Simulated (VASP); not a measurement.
Here is a VASP 6.6.1 calculation.

Contents of INCAR:

```
PREC     = Accurate       # precision mode
ENCUT    = 520            # plane-wave cutoff, eV
EDIFF    = 1E-8           # SCF threshold, eV
ISMEAR   = -1             # smearing method
SIGMA    = 0.15           # smearing width, eV
LREAL    = F              # projectors in reciprocal space
LASPH    = T              # aspherical terms in the spheres
NELM     = 80             # most SCF steps
ALGO     = Normal         # electronic algorithm
ISIF     = 2              # what is computed and relaxed
LWAVE    = F              # write WAVECAR
LCHARG   = F              # write CHGCAR
GGA      = CA             # functional
IBRION   = 8              # ionic algorithm
NSW      = 1              # ionic steps
```

The input KPOINTS:

```
Automatic mesh
0
Gamma
  16 16 16
```

The input POSCAR:

```
BP
1.0
    2.7202000000      0.0000000000      0.0000000000
    0.0000000000      2.7202000000      0.0000000000
    0.0000000000      0.0000000000      2.7202000000
B P
1 1
Direct
    0.0000000000      0.0000000000      0.0000000000
    0.5000000000      0.5000000000      0.5000000000
```

Potentials or basis: VASP PAW LDA potentials, release 64 (B, P).

The run is started by

```console
$ cat potpaw_LDA.64/B/POTCAR potpaw_LDA.64/P/POTCAR > POTCAR
$ mpirun -np 1 vasp_std > vasp.out
```

Question: Estimate the highest phonon frequency at Γ, LO-TO splitting left out.

Answer: 0 cm⁻¹.

Question: What does it give for the most unstable mode?

Answer: 262i cm⁻¹.

Phonon frequencies in cm⁻¹ (negative: imaginary):
```
              q point           frequencies
(0.000, 0.000, 0.000)  -262 -262 -262 0 0 0
```

Caveat: the cell stands under pressure or tension, which shifts response properties; some modes are imaginary.

Cost: the LDA phonon run behind this took 3.1 min (wall time) on one MPI rank of Intel Xeon 8259CL. The host was shared, so the time is rough.

A closer look at the VASP input:

There is a warning in the output of the VASP run above:

```
Your highest band is occupied at some k-points! Unless you are
performing a calculation for an insulator or semiconductor, without
unoccupied bands, you have included TOO FEW BANDS!! Please increase
the parameter NBANDS in file INCAR to ensure that the highest band
is unoccupied at all k-points. It is always recommended to include
a few unoccupied bands to accelerate the convergence of
molecular-dynamics runs (even for insulators or semiconductors),
since the presence of unoccupied bands improves wavefunction
prediction and helps to suppress 'band-crossings'.
```

With 8 bands the highest one wasn't always empty. A run without an empty band can't tell whether further states should be occupied, and if they should, its results are off.

So the calculation was run again with this line in the INCAR, and nothing else changed:

```
NBANDS = 14
```

The warning no longer appears.

|  | first run | second run |
| --- | --- | --- |
| lowest mode of the calculated cell (cm⁻¹) | -262 | -262 |

A negative frequency stands for an imaginary one. Here the values hardly move, which could only be known by checking.

Both runs used VASP 6.6.1, the later one in a build with local bug fixes. The second took 68 s on one core of an Intel Xeon 6975P-C, on a shared host.
